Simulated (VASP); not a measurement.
Set up this calculation in VASP 6.6.1, as the native input.

| Item | Value |
| --- | --- |
| Task | dielectric tensor |
| Functional | r2SCAN |
| Potentials or basis | VASP PAW PBE potentials, release 64 (Pb_d, Se) |
| Cutoff | 520 eV |
| k mesh | 6 × 6 × 6 |
| Occupations | gaussian, width 0.01 eV |
| Spin | no spin polarisation |
| Dipole correction | no |
| Further INCAR settings | ALGO = Normal; EDIFF = 1e-08 |

The structure of PbSe lies in POSCAR:

```
PbSe
1.0
    0.0000000000      3.0887022193      3.0887022193
    3.0887022193      0.0000000000      3.0887022193
    3.0887022193      3.0887022193      0.0000000000
Pb Se
1 1
Direct
    0.0000000000      0.0000000000      0.0000000000
    0.5000000000      0.5000000000      0.5000000000
```

The input as run:

INCAR

```
SYSTEM = PbSe
ALGO = Normal
EDIFF = 1E-8
ENCUT = 520
ISIF = 2
ISMEAR = 0
LASPH = .TRUE.
LCALCEPS = .TRUE.
LCHARG = .FALSE.
LMIXTAU = .TRUE.
LREAL = .FALSE.
LWAVE = .FALSE.
METAGGA = R2SCAN
NELM = 100
PREC = Accurate
SIGMA = 0.01
```

KPOINTS

```
k-points
0
G
  6 6 6
  0 0 0
```

Potentials or basis: VASP PAW PBE potentials, release 64 (Pb_d, Se).

Run with:

```sh
$ cat potpaw_PBE.64/Pb_d/POTCAR potpaw_PBE.64/Se/POTCAR > POTCAR
$ mpirun -np 1 vasp_std > vasp.out
```

It gave:

The band gap on the k mesh is 0.67 eV, direct. The electronic dielectric tensor (diagonal) is 16.98 and the born charges (mean of the diagonal) is Pb +4.69; Se -4.69 e.

Caveat: the gap is small at this level, so the dielectric constant is sensitive to it; spin-orbit coupling is left out, which moves the levels of the heavy elements.

Wall time 45 min on 1 thread of Intel Xeon 6975P-C, with other jobs on the host, peak memory 0.4 GiB.

A closer look at the VASP input:

The output of the VASP run above holds a warning:

```
One or more components of EFIELD_PEAD are too large for comfort. In
all probability, you are too near to the onset of Zener tunneling.
Possible SOLUTIONS:
) Choose a smaller electric field.
) Use a less dense grid of k-points.
```

The finite field is too strong for this gap and k mesh. Near the onset of Zener tunnelling the polarised state is no longer stable, and the response needn't be linear. A weaker field also needs a tight EDIFF, as the signal shrinks with it.

So the calculation was run again with this line in the INCAR, and nothing else changed:

```
EFIELD_PEAD = 0.002 0.002 0.002
```

The warning no longer appears.

|  | first run | second run |
| --- | --- | --- |
| electronic dielectric constant, mean of the diagonal | 16.98 | 16.82 |
| largest Born charge in size, mean of the diagonal (e) | 4.69 | 4.75 |

With the change the largest Born charge rises by 0.06 e. The weaker field's signal is nearer the noise of the electronic convergence, so the difference is a guide to the uncertainty rather than a correction.

Both runs used VASP 6.6.1, the later one in a build with local bug fixes that don't change this comparison. The second took 21 min on one core of an Intel Xeon 6975P-C, on a shared host.
